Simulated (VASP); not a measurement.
# TaN (Fm-3m) in VASP: vibrations by perturbation theory with LDA

Aim: the vibrations by perturbation theory of TaN with LDA.

All numbers are computed with VASP 6.6.1; they aren't measurements. Logs are shortened: lines on timing, memory, paths and dates and some standing lists are left out, and cuts for length are marked.

### Step 1. The cell of the first run

It takes space group Fm-3m (No. 225, cubic). Conventional cell: a = 4.306 Å, b = 4.306 Å, c = 4.306 Å, α = 90.00°, β = 90.00°, γ = 90.00°. Ta (site symmetry m-3m) has 6 N at 2.15 Å within 2.8 Å. Within 2.8 Å of N (site symmetry m-3m) lie 6 Ta at 2.15 Å.

### Step 2. Vibrations by perturbation theory, LDA

Input file INCAR:

```
SYSTEM = TaN
ALGO = Normal
EDIFF = 1E-8
ENCUT = 600
GGA_COMPAT = .FALSE.
IBRION = 8
ISIF = 2
ISMEAR = -1
LASPH = .TRUE.
LCHARG = .FALSE.
LREAL = .FALSE.
LWAVE = .FALSE.
NELM = 120
NSW = 1
PREC = Accurate
SIGMA = 0.15
```

Input file KPOINTS:

```
k-points
0
G
  16 16 16
  0 0 0
```

Input file POSCAR:

```
TaN
1.0
    0.0000000000      2.1530871635      2.1530871635
    2.1530871635      0.0000000000      2.1530871635
    2.1530871635      2.1530871635      0.0000000000
Ta N
1 1
Direct
    0.5000000000      0.5000000000      0.5000000000
    0.0000000000      0.0000000000      0.0000000000
```

Potentials or basis: VASP PAW LDA potentials, release 64 (Ta_pv, N).

The run is started by

```bash
cat potpaw_LDA.64/Ta_pv/POTCAR potpaw_LDA.64/N/POTCAR > POTCAR
mpirun -np 1 vasp_std > vasp.out
```

OUTCAR:

```text
SYSTEM = TaN
   EDIFF = 1E-8
   ENCUT = 600
   IBRION = 8
   ISIF = 2
   ISMEAR = -1
   LASPH = .TRUE.
   LREAL = .FALSE.
   NELM = 120
   NSW = 1
   PREC = Accurate

 ion  position               nearest neighbor table
   1  0.500  0.500  0.500-   2 2.15   2 2.15   2 2.15   2 2.15   2 2.15   2 2.15
   2  0.000  0.000  0.000-   1 2.15   1 2.15   1 2.15   1 2.15   1 2.15   1 2.15

  LATTYP: Found a face centered cubic cell.
 ALAT       =     4.3061743270

  Lattice vectors:

 A1 = (   0.0000000000,   2.1530871635,   2.1530871635)
 A2 = (   2.1530871635,   0.0000000000,   2.1530871635)
 A3 = (   2.1530871635,   2.1530871635,   0.0000000000)

Analysis of symmetry for initial positions (statically):
=====================================================================
 Subroutine PRICEL returns:
 Original cell was already a primitive cell.

 Routine SETGRP: Setting up the symmetry group for a
 face centered cubic supercell.

 Subroutine GETGRP returns: Found 48 space group operations
 (whereof 48 operations were pure point group operations)
 out of a pool of 48 trial point group operations.

The static configuration has the point symmetry O_h .

Analysis of symmetry for dynamics (positions and initial velocities):
=====================================================================
 Subroutine PRICEL returns:
 Original cell was already a primitive cell.

 Routine SETGRP: Setting up the symmetry group for a
 face centered cubic supercell.

 Subroutine GETGRP returns: Found 48 space group operations
 (whereof 48 operations were pure point group operations)
 out of a pool of 48 trial point group operations.

The dynamic configuration has the point symmetry O_h .

 Subroutine INISYM returns: Found 48 space group operations
 (whereof 48 operations are pure point group operations),
 and found     1 'primitive' translations

----------------------------------------------------------------------------------------

                                     Primitive cell

  volume of cell :      19.9625

  direct lattice vectors                    reciprocal lattice vectors
     0.000000000  2.153087163  2.153087163    -0.232224690  0.232224690  0.232224690
     2.153087163  0.000000000  2.153087163     0.232224690 -0.232224690  0.232224690
     2.153087163  2.153087163  0.000000000     0.232224690  0.232224690 -0.232224690

  length of vectors
     3.044925068  3.044925068  3.044925068     0.402224963  0.402224963  0.402224963

  position of ions in fractional coordinates (direct lattice)
     0.500000000  0.500000000  0.500000000
     0.000000000  0.000000000  0.000000000

  ion indices of the primitive-cell ions
   primitive index   ion index
                 1           1
                 2           2

----------------------------------------------------------------------------------------

 KPOINTS: k-points

Automatic generation of k-mesh.
 Grid dimensions read from file:
 generate k-points for:   16   16   16

 Generating k-lattice:

  Cartesian coordinates                     Fractional coordinates (reciprocal lattice)
    -0.014514043  0.014514043  0.014514043     0.062500000  0.000000000  0.000000000
     0.014514043 -0.014514043  0.014514043     0.000000000  0.062500000  0.000000000
     0.014514043  0.014514043 -0.014514043     0.000000000  0.000000000  0.062500000

  Length of vectors
     0.025139060  0.025139060  0.025139060

  Shift w.r.t. Gamma in fractional coordinates (k-lattice)
     0.000000000  0.000000000  0.000000000
[... 82 lines left out ...]
 non-spin polarized calculation
  energy-cutoff  :      600.00
  volume of cell :       19.96
 maximum number of plane-waves:       684
   NGX = 13   NGY = 13   NGZ = 13

--------------------------------------- Ionic step        1  -------------------------------------------

 number of electron      15.9999998 magnetization

 Free energy of the ion-electron system (eV)
  ---------------------------------------------------
  ext. energy  EPLUGINS =         0.00000000
  ---------------------------------------------------
  free energy    TOTEN  =       -24.14701562 eV

  energy without entropy =      -24.08938772  energy(sigma->0) =      -24.11820167

 E-fermi :  10.1339     XC(G=0): -14.0068

 val. band max:       10.1182841707   @ k =  -0.3125   0.3750   0.1875
 cond. band min:      10.1368786841   @ k =  -0.3125   0.3125   0.1250
 fundamental gap:      0.0185945134
 Fermi energy:        10.1338847026

 k-point     1 :       0.0000    0.0000    0.0000
  band No.  band energies     occupation
      1     -25.2950      2.00000
      2     -25.2950      2.00000
      3     -25.2950      2.00000
      4      -8.9887      2.00000
      5       6.1921      2.00000
      6       6.1921      2.00000
      7       6.1921      2.00000
      8       7.8263      2.00000
      9       7.8263      2.00000
     10       7.8263      2.00000
     11      10.1548      0.93034
     12      10.1548      0.93034
[... 331 lines left out ...]
 k-point    24 :      -0.0625    0.0625    0.0000
  band No.  band energies     occupation
      1     -25.4052      2.00000
      2     -25.3235      2.00000
      3     -25.2972      2.00000
      4      -8.7011      2.00000
      5       4.9250      2.00000
      6       5.2020      2.00000
      7       5.5823      2.00000
      8       8.0143      2.00000
      9       8.2778      1.99999
     10       8.6043      1.99993
     11      10.6652      0.05629
     12      11.5701      0.00014

 [... further k-points ...]

------------------------ aborting loop because EDIFF is reached ----------------------------------------

  FORCE on cell =-STRESS in cart. coord.  units (eV):
  Direction    XX          YY          ZZ          XY          YZ          ZX
  --------------------------------------------------------------------------------------
  -------------------------------------------------------------------------------------
  Total        1.7787180      1.7787180      1.7787180      0.0000000      0.0000000      0.0000000
  in kB      142.7587840    142.7587840    142.7587840      0.0000000      0.0000000      0.0000000
  external PRESSURE =     142.7587840 kB  Pullay stress =       0.0000000 kB

 VOLUME and BASIS-vectors are now :
 -----------------------------------------------------------------------------
  energy-cutoff  :      600.00
  volume of cell :       19.96
      direct lattice vectors                 reciprocal lattice vectors
     0.000000000  2.153087163  2.153087163    -0.232224690  0.232224690  0.232224690
     2.153087163  0.000000000  2.153087163     0.232224690 -0.232224690  0.232224690
     2.153087163  2.153087163  0.000000000     0.232224690  0.232224690 -0.232224690

 POSITION                                       TOTAL-FORCE (eV/Angst)
 -----------------------------------------------------------------------------------
      2.15309      2.15309      2.15309         0.000000      0.000000     -0.000000
      0.00000      0.00000      0.00000        -0.000000      0.000000      0.000000
 -----------------------------------------------------------------------------------
    total drift:                                0.000000     -0.000000     -0.000000

  FREE ENERGIE OF THE ION-ELECTRON SYSTEM (eV)
  ---------------------------------------------------
  free  energy   TOTEN  =       -24.1470156162 eV

  energy  without entropy=      -24.0893877186  energy(sigma->0) =      -24.11820167

[... ionic steps 2 to 3 ...]

--------------------------------------- Ionic step        4  -------------------------------------------

------------------------ aborting loop because EDIFF is reached ----------------------------------------

[... ionic steps 5 to 6 ...]

--------------------------------------- Ionic step        7  -------------------------------------------

 Free energy of the ion-electron system (eV)
  ---------------------------------------------------
  ---------------------------------------------------
  free energy    TOTEN  =        -0.23205533 eV

  energy without entropy =       -0.23205532

------------------------ aborting loop because EDIFF is reached ----------------------------------------

 INTERNAL STRAIN TENSOR  FOR ION    2  DIRECTION 1   (eV/Angst):
 -----------------------------------------------------------------------------
     0.03320  0.00000  0.00000
    -0.00000 -0.01524  0.00000
    -0.00000  0.00000 -0.01524

 INTERNAL STRAIN TENSOR FOR ION    2 for displacements in x,y,z  (eV/Angst):
          X           Y           Z          XY          YZ          ZX
  --------------------------------------------------------------------------------
  x     0.00000     0.00000     0.00000     0.00000     0.00000     0.00000
  y     0.00000     0.00000     0.00000     0.00000     0.00000     0.00000
  z     0.00000     0.00000     0.00000     0.00000     0.00000     0.00000

 SECOND DERIVATIVES (NOT SYMMETRIZED)
 ------------------------------------
               1X          1Y          1Z          2X          2Y          2Z
  1X   -10.388544    0.000000    0.000000   10.388544    0.000000    0.000000
  1Y     0.000000  -10.388544    0.000000    0.000000   10.388544    0.000000
  1Z     0.000000    0.000000  -10.388544    0.000000    0.000000   10.388544
  2X    10.382186    0.000000    0.000000  -10.382186    0.000000    0.000000
  2Y     0.000000   10.382186    0.000000    0.000000  -10.382186    0.000000
  2Z     0.000000    0.000000   10.382186    0.000000    0.000000  -10.382186

 Eigenvectors and eigenvalues of the dynamical matrix
 ----------------------------------------------------

   1 f  =   13.973615 THz    87.798812 2PiTHz  466.109622 cm-1    57.790202 meV
             X         Y         Z           dx          dy          dz
      2.153087  2.153087  2.153087     0.000000    0.268066    0.000000
      0.000000  0.000000  0.000000     0.000000   -0.963400    0.000000
[... 21 lines left out ...]
   6 f/i=    0.001105 THz     0.006940 2PiTHz    0.036842 cm-1     0.004568 meV
             X         Y         Z           dx          dy          dz
      2.153087  2.153087  2.153087     0.000000    0.000000    0.963400
      0.000000  0.000000  0.000000     0.000000    0.000000    0.268066

--------------------------------------------------------------------------------------------------------

 ELASTIC MODULI CONTR FROM IONIC RELAXATION (kBar)
 Direction    XX          YY          ZZ          XY          YZ          ZX
 --------------------------------------------------------------------------------
 XX           0.0000      0.0000      0.0000      0.0000      0.0000      0.0000
 YY           0.0000      0.0000      0.0000      0.0000      0.0000      0.0000
 ZZ           0.0000      0.0000      0.0000      0.0000      0.0000      0.0000
 XY           0.0000      0.0000      0.0000      0.0000      0.0000      0.0000
 YZ           0.0000      0.0000      0.0000      0.0000      0.0000      0.0000
 ZX           0.0000      0.0000      0.0000      0.0000      0.0000      0.0000
 --------------------------------------------------------------------------------
```

Run time: 3.4 min. Hardware: 1 thread of Intel Xeon 8481C, shared host; peak memory 0.34 GiB.

Results:

* Highest phonon frequency at Γ: 466 cm⁻¹

Phonon frequencies in cm⁻¹ (negative: imaginary):
```tsv
q point	frequencies
(0.000, 0.000, 0.000)	0 0 0 466 466 466
```

Caveat: the cell stands under pressure or tension, which shifts response properties; spin-orbit coupling is left out, which moves the levels of the heavy elements.

A closer look at the VASP input:

The output of the VASP run above holds a warning:

```
Your highest band is occupied at some k-points! Unless you are
performing a calculation for an insulator or semiconductor, without
unoccupied bands, you have included TOO FEW BANDS!! Please increase
the parameter NBANDS in file INCAR to ensure that the highest band
is unoccupied at all k-points. It is always recommended to include
a few unoccupied bands to accelerate the convergence of
molecular-dynamics runs (even for insulators or semiconductors),
since the presence of unoccupied bands improves wavefunction
prediction and helps to suppress 'band-crossings'.
```

With 12 bands the highest one wasn't always empty. A run without an empty band can't tell whether further states should be occupied, and if they should, its results are off.

The run was repeated with this line in the INCAR, and nothing else changed:

```
NBANDS = 18
```

The warning no longer appears.

|  | first run | second run |
| --- | --- | --- |
| lowest mode of the calculated cell (cm⁻¹) | 0 | 0 |
| highest mode of the calculated cell (cm⁻¹) | 466 | 466 |

Here the values hardly move, which could only be known by checking.

Both runs used VASP 6.6.1, the later one in a build with local bug fixes. The second took 196 s on one core of an Intel Xeon 6975P-C, on a shared host.
